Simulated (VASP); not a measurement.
Computed results, one entry a study.

```
1T-MnCl2 under 1T-ZrS2, AA in VASP
1.0
     3.64737    0.00000    0.00000
    -1.82369    3.15872    0.00000
     0.00000    0.00000   26.15954
Cl Mn S Zr
2 1 2 1
Direct
  0.66667 0.33333 0.32502
  0.33333 0.66667 0.43185
  0.00000 0.00000 0.37867
  0.66667 0.33333 0.54306
  0.33333 0.66667 0.65440
  0.00000 0.00000 0.59865
# method: PBE with D3(BJ), spin-polarised from a ferromagnetic start; plane waves and PAW (Cl, Mn, S, Zr_sv) (and 1 further level or step)
# program: VASP 6.6.1
# settings of one run: PAW datasets (Cl, Mn, S, Zr_sv), PAW release PBE 64, 12×12×1 k-mesh, ENCUT 400 eV, ISMEAR -1, SIGMA 0.05 eV
# notes: The run is spin-polarised, with a total moment of 5.00 μB a cell. Values taken over the cell’s volume include its vacuum. Semilocal band edges put the ionisation potential too low and the gap too small.
# ionisation potential of the slab: 6.36 eV
# polarisability per area of the slab or monolayer: 0.698 Å
```

Measured cost of this study's runs, whether or not they are used above (VASP, PBE+D3(BJ), spin-polarised, ZrMnS2Cl2, 6 atoms, k-mesh 12×12×1), all on 2 MPI ranks of AMD EPYC 7R43 (Zen 3), shared host:

| run | cutoff | runs | wall time |
| --- | --- | --- | --- |
| cell relaxation | 400 eV | 1 | 3.4 min |
| SCF and DOS | 360 eV | 1 | 5.2 min |
| SCF | 360 eV | 2 | 3.7 to 3.8 min each |

Unfinished runs aren't counted, among them the first leg of a relaxation that had to be continued: 31 min for ZrMnS2Cl2.

[Lines on the potential files, build, host, timing and source positions are cut from VASP's logs without a mark.]

[Logs are printed without paths, hosts, clocks, repeated set-up lines and the standing remarks that a program may print on its own settings, such as how far it seeks lower states.]

[Hosts, paths, dates, database ids (printed as entryN), source tags and the programs' standing remarks are cut or masked in the printed files.]

[In band tables of VASP the shares of atoms and orbitals are scaled to a sum of 1 inside the atoms' spheres.]

[Runs that stopped without an error message from VASP are left out.]
